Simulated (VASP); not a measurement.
# GaN (Fm-3m) in VASP: a series of runs

The runs below take GaN through evGW0 quasiparticle levels, G0W0 quasiparticle levels, with PBE.

All numbers are computed with VASP 6.6.1; they aren't measurements. Logs are shortened: lines on timing, memory, paths and dates and some standing lists are left out, and cuts for length are marked.

## Step 1: The structure

It takes space group Fm-3m (No. 225, cubic). Conventional cell: a = 4.270 Å, b = 4.270 Å, c = 4.270 Å, α = 90.00°, β = 90.00°, γ = 90.00°. Ga (site symmetry m-3m) has 6 N at 2.14 Å as nearest neighbours. N (site symmetry m-3m) is surrounded by 6 Ga at 2.14 Å.

Measurements of this composition are mostly on another form, of space group No. 186.

## Step 2: EvGW0 quasiparticle levels, PBE

POSCAR reads:

```
GaN
1.0
    0.0000000000      2.1352350000      2.1352350000
    2.1352350000      0.0000000000      2.1352350000
    2.1352350000      2.1352350000      0.0000000000
Ga N
1 1
Direct
    0.0000000000      0.0000000000      0.0000000000
    0.5000000000      0.5000000000      0.5000000000
```

INCAR.step1 reads:

```
SYSTEM = GaN
PREC = Accurate
ENCUT = 500
EDIFF = 1E-8
ISMEAR = 0
SIGMA = 0.01
LREAL = .FALSE.
LASPH = .TRUE.
NELM = 100
ALGO = Normal
LWAVE = .TRUE.
LCHARG = .FALSE.
GGA = PE
```

INCAR.step2 reads:

```
SYSTEM = GaN
PREC = Accurate
ENCUT = 500
EDIFF = 1E-8
ISMEAR = 0
SIGMA = 0.01
LREAL = .FALSE.
LASPH = .TRUE.
NELM = 1
ALGO = Exact
LWAVE = .TRUE.
LCHARG = .FALSE.
GGA = PE
NBANDS = 56
LOPTICS = .TRUE.
ISTART = 1
```

INCAR.step3 reads:

```
SYSTEM = GaN
PREC = Accurate
ENCUT = 500
EDIFF = 1E-8
ISMEAR = 0
SIGMA = 0.01
LREAL = .FALSE.
LASPH = .TRUE.
ALGO = EVGW0
LWAVE = .FALSE.
LCHARG = .FALSE.
GGA = PE
NELMGW = 4
NBANDS = 56
ENCUTGW = 150
NOMEGA = 48
PRECFOCK = Fast
ISTART = 1
NBANDSGW = 17
```

KPOINTS reads:

```
regular mesh
0
G
  6 6 6
  0 0 0
```

Potentials or basis: VASP PAW PBE potentials, release 64 (Ga_d_GW, N_GW).

Started as:

```console
cat potpaw_PBE.64/Ga_d_GW/POTCAR potpaw_PBE.64/N_GW/POTCAR > POTCAR
cp INCAR.step1 INCAR
mpirun -np 1 vasp_std > vasp.out
cp INCAR.step2 INCAR
mpirun -np 1 vasp_std > vasp.out
cp INCAR.step3 INCAR
mpirun -np 1 vasp_std > vasp.out
```

OUTCAR:

```text
SYSTEM = GaN
   PREC = Accurate
   ENCUT = 500
   EDIFF = 1E-8
   ISMEAR = 0
   LREAL = .FALSE.
   LASPH = .TRUE.
   GGA = PE
   NELMGW = 4
   ENCUTGW = 150
   PRECFOCK = Fast
   ISTART = 1

 ion  position               nearest neighbor table
   1  0.000  0.000  0.000-   2 2.14   2 2.14   2 2.14   2 2.14   2 2.14   2 2.14
   2  0.500  0.500  0.500-   1 2.14   1 2.14   1 2.14   1 2.14   1 2.14   1 2.14

  LATTYP: Found a face centered cubic cell.
 ALAT       =     4.2704700000

  Lattice vectors:

 A1 = (   0.0000000000,   2.1352350000,   2.1352350000)
 A2 = (   2.1352350000,   0.0000000000,   2.1352350000)
 A3 = (   2.1352350000,   2.1352350000,   0.0000000000)

Analysis of symmetry for initial positions (statically):
=====================================================================
 Subroutine PRICEL returns:
 Original cell was already a primitive cell.

 Routine SETGRP: Setting up the symmetry group for a
 face centered cubic supercell.

 Subroutine GETGRP returns: Found 48 space group operations
 (whereof 48 operations were pure point group operations)
 out of a pool of 48 trial point group operations.

The static configuration has the point symmetry O_h .

Analysis of symmetry for dynamics (positions and initial velocities):
=====================================================================
 Subroutine PRICEL returns:
 Original cell was already a primitive cell.

 Routine SETGRP: Setting up the symmetry group for a
 face centered cubic supercell.

 Subroutine GETGRP returns: Found 48 space group operations
 (whereof 48 operations were pure point group operations)
 out of a pool of 48 trial point group operations.

The dynamic configuration has the point symmetry O_h .

 Subroutine INISYM returns: Found 48 space group operations
 (whereof 48 operations are pure point group operations),
 and found     1 'primitive' translations

----------------------------------------------------------------------------------------

                                     Primitive cell

  volume of cell :      19.4700

  direct lattice vectors                    reciprocal lattice vectors
[... 46 lines left out ...]
  0.333333  0.000000  0.000000      8.000000
  0.500000  0.000000  0.000000      4.000000
  0.166667  0.166667  0.000000      6.000000
  0.333333  0.166667  0.000000     24.000000
[... 8 lines left out ...]
 -0.333333  0.333333  0.166667     24.000000
 -0.333333  0.500000  0.166667     12.000000
   k-points           NKPTS =     16   k-points in BZ     NKDIM =    216   number of bands    NBANDS=     56
   number of dos      NEDOS =    301   number of ions     NIONS =      2
   total plane-waves  NPLWV =  13824
   dimension x,y,z NGX =    24 NGY =   24 NGZ =   24
   dimension x,y,z NGXF=    48 NGYF=   48 NGZF=   48
   ions per type =               1   1
   NGX,Y,Z   is equivalent  to a cutoff of  13.21, 13.21, 13.21 a.u.
   NGXF,Y,Z  is equivalent  to a cutoff of  26.43, 26.43, 26.43 a.u.
 SYSTEM =  GaN
   PREC   = accura    normal or accurate (medium, high low for compatibility)
   ISTART =      1    job   : 0-new  1-cont  2-samecut
   ICHARG =      0    charge: 1-file 2-atom 10-const
   ISPIN  =      1    spin polarized calculation?
   LNONCOLLINEAR =      F non collinear calculations
   LSORBIT =      F    spin-orbit coupling
   LASPH  =      T    aspherical Exc in radial PAW
   ENCUT  =  500.0 eV  36.75 Ry    6.06 a.u.   5.51  5.51  5.51*2*pi/ulx,y,z
   NELM   =     60;   NELMIN=  2; NELMDL=  0     # of ELM steps
   EDIFF  = 0.1E-07   stopping-criterion for ELM
   LREAL  =      F    real-space projection
   EDIFFG = 0.1E-06   stopping-criterion for IOM
   NSW    =      0    number of steps for IOM
   IBRION =     -1    ionic relax: 0-MD 1-quasi-New 2-CG
   NFREE  =      0    steps in history (QN), initial steepest desc. (CG)
   ISIF   =      0    stress and relaxation
   ISYM   =      3    0-nonsym 1-usesym 2-fastsym
   POTIM  = 0.5000    time-step for ionic-motion
   TEBEG  =    0.0;   TEEND  =   0.0 temperature during run
   PSTRESS=    0.0 pullay stress
   NELECT =      18.0000    total number of electrons
   NUPDOWN=      -1.0000    fix difference up-down
   EMIN   =  10.00;   EMAX   =-10.00  energy-range for DOS
   EFERMI =   0.00;   METHOD = LEGACY
   ISMEAR =     0;   SIGMA  =   0.01  broadening in eV -4-tet -1-fermi 0-gaus
   EFERMI_NEDOS =   21; number of points for ismear=-14 and -15
   IALGO  =     38    algorithm
   IMIX   =      4    mixing-type and parameters
     AMIX     =   0.40;   BMIX     =  1.00
     AMIX_MAG =   1.60;   BMIX_MAG =  1.00
  volume/ion in A,a.u.               =       9.74        65.70
  Fermi-wavevector in a.u.,A,eV,Ry     =   1.594814  3.013761 34.605481  2.543431
  Thomas-Fermi vector in A             =   2.692830
   LORBIT       =      0    0 simple, 1 ext, 2 COOP (PROOUT), +10 PAW based schemes
   GGA     = PE    functional components
   LHFCALC =     T    Hartree Fock is set to
   PRECFOCK=fast      Normal, Fast or Accurate (Low or Medium for compatibility)
   ENCUT4O =  -1.0   cutoff for four orbital integrals eV
   NKREDX  =     1    reduce k-point grid by
   NKREDY  =     1    reduce k-point grid by
   NKREDZ  =     1    reduce k-point grid by
   AEXX    =    1.0000 exact exchange contribution
   HFSCREEN=    0.0000 screening length (either q_TF or 0.3 A-1)
   HFSCREENC=   0.0000 screening length for correlation (either q_TF or 0.3 A-1)
   ENCUTFOCK=  -1.0 apply spherical cutoff to Coloumb kernel
   IVDW    =     0    specifies the selected vdW correction
   LEPSILON=     F    determine dielectric tensor
   LRPA    =     F    only Hartree local field effects (RPA)
   LRPAFORCE           =     F    calculate RPA forces
   ENCUTGW             = 150.0    cutoff for response function in eV
   ENCUTGWSOFT         = 120.0    soft cutoff for Coulomb kernel in GW response function in eV
   ENCUTLF             =  -1.0    cutoff for local field effects
   NELMGW              =     4    number of iterations in solving QP/BSE equation
   NELMHF              =     1    number of iterations in the inner HF iteration
   NKREDLFX            =     1    NKREDLFY  =   1   NKREDLFZ  =   1
 non-spin polarized calculation
 Gauss-broadening in eV      SIGMA  =   0.01
  energy-cutoff  :      500.00
  volume of cell :       19.47
 maximum number of plane-waves:       531
 NGX is ok and might be reduce to    24
  NGX = 14; NGY = 14; NGZ = 14
   NGX = 11   NGY = 11   NGZ = 11
 maximum number of plane-waves:        92
 NGX is ok and might be reduce to    14

 QP shifts <psi_nk| G(iteration)W_0 |psi_nk>: iteration 1
 for sc-GW calculations column KS-energies equals QP-energies in previous step
 and V_xc(KS)=  KS-energies - (<T + V_ion + V_H > + <T+V_H+V_ion>^1  + <V_x>^1)

 k-point   1 :       0.0000    0.0000    0.0000
  band No.  KS-energies  QP-energies   sigma(KS)   V_xc(KS)     V^pw_x(r,r')   Z            occupation Imag(sigma)

      1      -9.6833     -10.4574     -15.6270     -14.4850     -24.2741       0.6779       2.0000       1.4344
      2      -6.7689      -9.4936     -25.4148     -21.6615     -35.0161       0.7259       2.0000       0.2226
      3      -6.7689      -9.4936     -25.4148     -21.6615     -35.0161       0.7259       2.0000       0.2226
      4      -6.7689      -9.4936     -25.4148     -21.6615     -35.0161       0.7259       2.0000       0.2226
      5      -6.6812      -9.4551     -25.6629     -21.8486     -35.4549       0.7272       2.0000       0.2687
      6      -6.6812      -9.4551     -25.6629     -21.8486     -35.4549       0.7272       2.0000       0.2687
[... 1325 lines left out ...]
      3     -10.2417     -10.2831     -25.3999      15.1008     -35.3761       0.7200       2.0000       0.3522
      4     -10.2740     -10.3224     -25.4341      15.0934     -35.0999       0.7260       2.0000       0.2527
      5     -10.1691     -10.2173     -25.6968      15.4615     -35.4164       0.7280       2.0000       0.2400
      6      -5.8722      -5.8946     -21.6888      15.7861     -30.2189       0.7340       2.0000       0.7580
[... 9 lines left out ...]
     16      35.1394      35.1389     -12.9936      48.1324      -5.8407       0.8292       0.0000      -1.5747
     17      37.0719      37.0716     -13.0194      50.0909      -5.0256       0.8094       0.0000      -1.9039
```

OUTCAR.step1:

```text
SYSTEM = GaN
   PREC = Accurate
   ENCUT = 500
   EDIFF = 1E-8
   ISMEAR = 0
   LREAL = .FALSE.
   LASPH = .TRUE.
[... 467 lines left out ...]
      0.00000      0.00000      0.00000         0.000000      0.000000      0.000000
      2.13524      2.13524      2.13524         0.000000      0.000000      0.000000
 -----------------------------------------------------------------------------------
    total drift:                                0.000000     -0.000000     -0.000000

  FREE ENERGIE OF THE ION-ELECTRON SYSTEM (eV)
  ---------------------------------------------------
  free  energy   TOTEN  =       -11.1989667394 eV

  energy  without entropy=      -11.1989667394  energy(sigma->0) =      -11.19896674
```

Wall time 8.2 min (1 thread of Intel Xeon 6975P-C (Granite Rapids), shared host); peak memory 0.3 GiB.

What came out:

```yaml
Band_gap_on_the_k_mesh_mean-field_level: 0.38 eV, indirect (least direct gap 2.36 eV)
Quasiparticle_gap: 1.31 eV
Least_direct_quasiparticle_gap: 3.47 eV
```

Mean-field levels at points of the mesh, in eV from the valence-band top:
```csv
k point,band 6,band 7,band 8,band 9,band 10,band 11,band 12,band 13
"(0.00, 0.00, 0.00)",-14.00,-0.49,-0.49,-0.49,1.88,14.43,14.43,14.43
"(0.50, 0.00, 0.00)",-13.88,-8.11,-0.18,-0.18,4.55,8.90,8.90,9.00
"(0.50, 0.50, 0.00)",-11.11,-6.90,-2.94,-2.94,0.38,7.76,11.61,14.09
```

Quasiparticle gap after each update of the energies (eV): 1.18, 1.29, 1.31, 1.31

Caveat: the k mesh is coarse (spacing up to 0.42 Å⁻¹), so the values aren't converged; screening cutoff and mesh are small and nothing is extrapolated, so the quasiparticle values aren't converged.

(Continued in part 2 of 4.)

A second look at the settings:

There is a warning in the output of one of the VASP runs behind these results (GaN, GW on PBE, 6×6×6 mesh):

```
Automatic setting of frequency mesh for GW failed. Frequency mesh
properly not suitable for determining QP energies. Consider
increasing number of kpoints.
```

The frequency grid, with NOMEGA = 48 and OMEGAMAX left to VASP, is too coarse for a Kohn–Sham gap of 0.38 eV. The warning speaks of k-points, but it appears when OMEGAMAX/NOMEGA is more than about half the Kohn–Sham gap, and a denser frequency grid ends it on the same k mesh.

So the calculation was run again with these lines in the INCAR, and nothing else changed:

```
NOMEGA = 176
OMEGAMAX = 30
```

The warning no longer appears. A third run, with NOMEGA = 272, tests whether that is enough.

|  | first run | second run | third run |
| --- | --- | --- | --- |
| quasiparticle gap (eV) | 1.31 | 1.33 | 1.32 |
| least direct quasiparticle gap (eV) | 3.47 | 3.44 | 3.43 |

Here the coarse grid did little harm: the three values of the gap lie within 0.02 eV, and those of the direct gap within 0.04 eV. That could only be known by checking. The k mesh, the bands and the response cutoff are unchanged, so this says nothing about their convergence.

All runs used VASP 6.6.1, the later ones in a build with local bug fixes that don't change this comparison. The second took 23 min on one core of an Intel Xeon Platinum 8375C, on a shared host.
